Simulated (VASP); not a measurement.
**Pt: relaxation of cell and atoms with PBE**

Pt, a slab with vacuum:

```
Pt
1.0
     2.72000    0.00000    0.00000
    -1.36000    2.35559    0.00000
     0.00000    0.00000   22.00000
Pt
1
Direct
  0.00000 0.00000 0.50000
```

```
Program                : VASP 6.6.1
Task                   : relaxation of cell and atoms
Functional             : PBE
Potentials or basis    : VASP PAW PBE potentials, release 64 (Pt)
Cutoff                 : 500 eV
k mesh                 : 15 × 15 × 1
Occupations            : fermi-dirac, width 0.05 eV
Spin                   : no spin polarisation
Dipole correction      : yes
Further INCAR settings : ALGO = Normal; EDIFF = 1e-07; NELMDL = -8; IBRION = 2; EDIFFG = -0.01; NSW = 80; ISIF = 3
```

- Relaxed cell: a = 2.604 Å, b = 2.604 Å, c = 17.956 Å, α = 90.00°, β = 90.00°, γ = 120.00°
- Space group after relaxing (to 0.1 Å): P6/mmm (No. 191)
- Band gap on the k mesh: zero (bands 5 and 6 overlap by 1.62 eV)

Final structure:
```cif
data_structure
_symmetry_space_group_name_H-M 'P 1'
_symmetry_Int_Tables_number 1
_cell_length_a 2.6044
_cell_length_b 2.6044
_cell_length_c 17.9562
_cell_angle_alpha 90.000
_cell_angle_beta 90.000
_cell_angle_gamma 120.000
_cell_volume 105.48
loop_
_atom_site_label
_atom_site_type_symbol
_atom_site_fract_x
_atom_site_fract_y
_atom_site_fract_z
_atom_site_occupancy
Pt1 Pt 0.00000 0.00000 0.50000 1
```

Levels at points of the mesh, in eV from the Fermi level:
| k point | band 3 | band 4 | band 5 | band 6 | band 7 | band 8 |
| --- | --- | --- | --- | --- | --- | --- |
| (0.00, 0.00, 0.00) | -3.15 | -2.21 | 0.39 | 0.39 | 1.74 | 6.16 |

Wall time 8.9 min on 1 thread of Intel(R) Xeon(R) Processor (Emerald Rapids), on a shared host, peak memory 0.27 GiB.

Caveat: spin-orbit coupling is left out, which moves the levels of the heavy elements.

A closer look at the VASP input:

There is a fault in the input of the VASP run above. ISIF = 3 relaxes the whole cell, including the vector across the vacuum. That length has no physical value to relax to, so the relaxed volume means nothing, and if the vacuum shrinks the periodic images begin to interact. Only the in-plane vectors should relax.

The run was repeated with this line in the INCAR, and nothing else changed:

```
LATTICE_CONSTRAINTS = .TRUE. .TRUE. .FALSE.
```

|  | first run | second run |
| --- | --- | --- |
| length of the vector across the vacuum (Å) | 17.956 | 22.000 |
| relaxed length of the first cell vector (Å) | 2.604 | 2.604 |
| relaxed length of the second cell vector (Å) | 2.604 | 2.604 |

The first run's third vector and volume are artefacts of the relaxation. The in-plane vectors agree to 0.002 Å, so those stand.

Both runs used VASP 6.6.1, the later one in a build with local bug fixes that don't change this comparison. The second took 60 s on one core of an Intel Xeon 6975P-C, on a shared host.

Launch command:

```sh
cat potpaw_PBE.64/Pt/POTCAR > POTCAR
mpirun -np 1 vasp_std > vasp.out
```
